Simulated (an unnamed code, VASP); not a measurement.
**Cross-check of WS2 between VASP and the unnamed code**

Wanted: the spread between two codes on one cell, functional and k mesh. The cell is taken from a series of runs on this material, whose earlier steps may have relaxed, scaled, displaced or heated it; both programs get it as it stands.

Method: plane waves, with VASP 6.6.1 beside it; PBEsol, in the unnamed code.

## 1. Set-up

The cell holds 3 atoms: 1 W and 2 S. Cell: a = 3.270 Å, b = 3.176 Å, c = 29.504 Å, α = 90.0°, β = 90.0°, γ = 121.0°. Vacuum lies along c.

## 2. The unnamed code: zone-centre phonons, PBEsol, pair 1

The unnamed code runs on its PAW soft_1 files.

Second derivatives magnify differences that forces hide, and they need a tight electronic threshold.

Contents of input.yaml:

```yaml
crystal:
  lattice:
    - [3.2701149718, 0.0, 0.0]
    - [-1.6350574859, 2.7230794605, 0.0]
    - [0.0, 0.0, 29.504]
  atoms:
    - { symbol: W, position: [0.0, 0.0, 0.3389370933] }
    - { symbol: S, position: [0.3381159644, 0.6762319287, 0.3916432623] }
    - { symbol: S, position: [0.6618840356, 0.3237680713, 0.2862309243] }
  periodic: [true, true, false]
kpoints:
  mp_grid: { grid: [15, 15, 1] }
hamiltonian:
  xc: pbesol
  pseudopotentials: { kind: paw, paw: { folder: soft_1 }, xc_functional: pbe }
scf:
  occupations: { method: methfessel_paxton, width: 0.2 }
output:
  eigenvalues: true
phonons:
  method: dfpt
```

Run with:

```sh
$ dft run input.yaml --threads 4 --pin off --max-ram 16384MiB --backend cpu --events-out ev --progress --plain --runs-dir out
```

Numbers of over 12 decimals in the logs are rounded to 6 here.

Log:

```text
Warning: crystal.symmetry: narrowed to the stabiliser of the run's FFT grids — unitary ops 4 → 2. A phonons.method: dfpt run fills in the rows of the dynamical matrix that it does not solve by its symmetry operations, which is exact only for operations that map its FFT grids onto themselves: filled in by any other, the frequencies could depend on the order in which like atoms are typed, or, by more than the grids' own error, on where the crystal sits among the grids' points. Excluded: 2 operations. The run can therefore solve more perturbations, solve them on more k-points, or both, and cost more. [rest of the remark cut]
Engine: dft, aarch64-unknown-linux-gnu
Pseudopotentials: kind: paw
Pseudopotential: W, paw, valence charge 14, recommended cutoff 420 eV (normal), soft_1/W.paw
Pseudopotential: S, paw, valence charge 6, recommended cutoff 420 eV (normal), soft_1/S.paw
Functional definition: PBEsol
  exchange = pbesol_x
  correlation = pbesol_c
Crystal: 3 atoms, lattice volume = 262.727 Å³
Basis set: ecut = 420 eV, 5195 PW (Γ), exchange–correlation on 48×48×400 points (8 copies of the dense FFT grid, shifted against one another)
Bands: 17, of which v1, the nominal top of the filled ones, is band 13 counted from 1 (12 counted from 0)
Symmetry: 4 space group operations
k-points: 64 of 225 (irreducible under 2 space group operations, time reversal used)
Non-local potential: W, projectors of the file, l = 0: 3, l = 1: 2, l = 2: 2, l = 3: 1
Non-local potential: S, projectors of the file, l = 0: 2, l = 1: 2, l = 2: 1
PAW form: soft (Blöchl's): semilocal exchange-correlation on the pseudo side does not see the compensation charge
PAW frozen core: W, regenerated for the run's functional, and the local potential with it (the file was generated under x = pbe(κ = 0.804, μ = 0.219515), c = pbe(β = 0.066725))
PAW frozen core: S, regenerated for the run's functional, and the local potential with it (the file was generated under x = pbe(κ = 0.804, μ = 0.219515), c = pbe(β = 0.066725))
PAW one-centre angular grid: W, 590 points (default); XC on 64 Gauss nodes
PAW one-centre angular grid: S, 110 points (default); XC on 64 Gauss nodes
Initial density: superposition of atomic densities (neutral atoms: chi_scale 0, normalization atom)
Initial wavefunctions: pseudopotential atomic-orbital guess
Functional: x = pbesol(κ = 0.804, μ = 0.123457), c = pbesol(β = 0.046)
SCF iter   1: F=—  HF=-12029.545361 eV  |F-HF|=—  |Δ(HF+E_count)|=         —  Δρ=2.06e-2  dr2=1.30e0  ethr=3.10e-3  ⟨swp⟩=16.2  Hψ=11858  notcnv=0
preconditioner: auto → LDOS  [metal: Δε(μ)=0.103 eV  Ē_g=8.831 eV  σ=0.200 eV  W_gap=0.38  n_scr=16 (ndim 8)  ℏωp=9.7 eV  f_vac=0.757  D(μ)=1.10/eV (n_scr^D=8)  β→1.0]
SCF iter   2: F=—  HF=-12029.289370 eV  |F-HF|=—  |Δ(HF+E_count)|=   2.56e-1  S|Δr|=    0.00e0  Δρ=1.04e-2  dr2=5.61e-1  ethr=3.10e-3  ⟨swp⟩=4.9  Hψ=3901  notcnv=0
SCF iter   3: F=—  HF=-12029.119687 eV  |F-HF|=—  |Δ(HF+E_count)|=   1.70e-1  S|Δr|=    0.00e0  Δρ=2.43e-3  dr2=2.13e-2  ethr=2.16e-3  ⟨swp⟩=3.4  Hψ=2739  notcnv=0
SCF iter   4: F=—  HF=-12029.116418 eV  |F-HF|=—  |Δ(HF+E_count)|=   3.27e-3  S|Δr|=    0.00e0  Δρ=7.45e-4  dr2=1.69e-3  ethr=8.21e-5  ⟨swp⟩=3.4  Hψ=2623  notcnv=0
SCF iter   5: F=—  HF=-12029.115950 eV  |F-HF|=—  |Δ(HF+E_count)|=   4.68e-4  S|Δr|=    0.00e0  Δρ=1.33e-4  dr2=1.56e-5  ethr=6.50e-6  ⟨swp⟩=3.6  Hψ=2609  notcnv=0
SCF iter   6: F=—  HF=-12029.115979 eV  |F-HF|=—  |Δ(HF+E_count)|=   2.91e-5  S|Δr|=    0.00e0  Δρ=2.49e-5  dr2=2.07e-6  ethr=5.98e-8  ⟨swp⟩=4.1  Hψ=2967  notcnv=0
SCF iter   7: F=—  HF=-12029.115864 eV  |F-HF|=—  |Δ(HF+E_count)|=   1.14e-4  S|Δr|=    0.00e0  Δρ=5.59e-6  dr2=6.03e-8  ethr=7.96e-9  ⟨swp⟩=3.6  Hψ=2090  notcnv=0
SCF iter   8: F=—  HF=-12029.115864 eV  |F-HF|=—  |Δ(HF+E_count)|=   1.53e-7  S|Δr|=    0.00e0  Δρ=1.33e-6  dr2=2.73e-9  ethr=2.32e-10  ⟨swp⟩=3.5  Hψ=2675  notcnv=0
SCF iter   9: F=—  HF=-12029.115864 eV  |F-HF|=—  |Δ(HF+E_count)|=   1.25e-8  S|Δr|=    0.00e0  Δρ=2.80e-7  dr2=1.67e-10  ethr=1.05e-11  ⟨swp⟩=3.6  Hψ=2624  notcnv=0
SCF iter  10: F=-12029.115864 eV  HF=-12029.115864 eV  |F-HF|=9.09e-11  |Δ(HF+E_count)|=  3.87e-10  S|Δr|=    0.00e0  Δρ=6.75e-8  dr2=9.24e-12  ethr=1.00e-12  ⟨swp⟩=14.1  Hψ=11166  notcnv=0
SCF 1 converged in 10 iterations: F = -12029.115864 eV  dr2 = 9.24e-12
  greatest PAW one-centre occupation: 0.999 electrons in one spin orbital (limit 2), on the W atom at site 0 (counted from 0), in its partial waves of l = 0
DFPT response loops at Γ: preconditioner auto → none (partly filled bands, converged f_vac=0.764); β = 0.50; Broyden in place of MSR1
SCF converged after 10 iterations
Stability not checked: this state was not tested for a lower state beside it, because cold or Methfessel-Paxton smearing, or corrected tetrahedra, fill the levels in a way that the test cannot read (fill_not_monotonic; see scf.lower_state_search)
Free energy (F): -12029.115864 eV
Harris-Foulkes:  -12029.115864 eV  (|F-HF|=9.09e-11)
Internal energy: -12029.117095 eV  (E = F + TS)
E sigma→0 (E₀):  -12029.116172 eV
Entropy (-TS):   0.001231 eV (0.410 meV/atom)
Fermi energy:    -4.887296 eV
--- Per-component energies (eV) ---
  E_band       = -623.867025
  E_kinetic    = 633.100356
  E_local      = -42420.962470  (includes V_loc(G=0)·N_el)
  E_nonlocal   = 46.915145
  E_hartree    = 20848.216459
  E_xc         = -441.602081
  E_vxc        = -395.861756  (∫ρ·V_xc dr)
  E_paw        = -9635.648957  (= ΣΔE_a)
  E_vpaw       = -183.491378  (= ΣTr[D̂ρ^β])
  E_aug_tail   = 0.000155  (compensation charges beyond the density's cutoff)
  E_ewald      = 18940.518541
  E_core_change = 0.345757  (= ΣΔE_core)
  E_smearing   = 0.001231  (= −TS)
  E_closure    = 0.000000  (closes the sum)
  Σ components = -12029.115864   (vs F -12029.115864, Δ=0.00e0)
--- Band table (eV; the first three rows and the last of 64) ---
  k-point 0: bands = [... 9 lower, -8.1075, -6.0126, -5.7434, -5.6254, -5.5639, -5.3431, -1.4730, -1.3755]
  k-point 1: bands = [... 9 lower, -7.8295, -6.4633, -6.3306, -5.6574, -5.1820, -5.0227, -1.6347, -1.5106]
  k-point 2: bands = [... 9 lower, -7.6118, -7.2765, -6.9820, -5.7623, -4.7419, -4.6841, -2.0748, -1.5601]
  k-point 63: bands = [... 9 lower, -9.5098, -9.2112, -8.0201, -5.1720, -4.5165, -3.2291, -2.2905, -0.3786]
--- Phonons (Γ-DFPT): 9 representative perturbations + reference, on 64 of 225 k-points (Σ response iterations 43) ---
  ASR residual: 8.057e-5 → 0.000e0 eV/Å²; symmetrization residual: 1.485e-5 eV/Å²
  The last average, over the group as it would stand without the narrowing to the FFT grids, took up to 1.060e-6 eV/Å² of the zone centre's force constants
  ASR residual per site (eV/Å²): 8.06e-5 1.43e-5 1.12e-5
  Γ frequencies (cm⁻¹): 0.00 0.00 0.00 207.60 238.98 270.51 275.12 368.79 379.78
  non-analytic LO–TO correction: not included (Born effective charges unavailable; polar crystals: no LO–TO splitting at Γ)
```

The job ended after 85 s (4 threads of Arm Neoverse V1, shared host; peak memory 1.3 GiB).

In the SCF lines HF is the Harris–Foulkes energy and dr2 the Hartree energy of the density residual, in eV; the loop may stop once dr2 is under the threshold and the program's other checks hold. Hψ counts applications of the Hamiltonian.

(Part 1 of 3 ends here.)

[Lines on the potential files, build, host, timing and source positions are cut from VASP's logs without a mark.]

[Logs are printed without paths, hosts, clocks, repeated set-up lines and the standing remarks that a program may print on its own settings, such as how far it seeks lower states.]

[Hosts, paths, dates, database ids (printed as entryN), source tags and the programs' standing remarks are cut or masked in the printed files.]

[VASP runs that did not converge can be left out without a line of their own.]
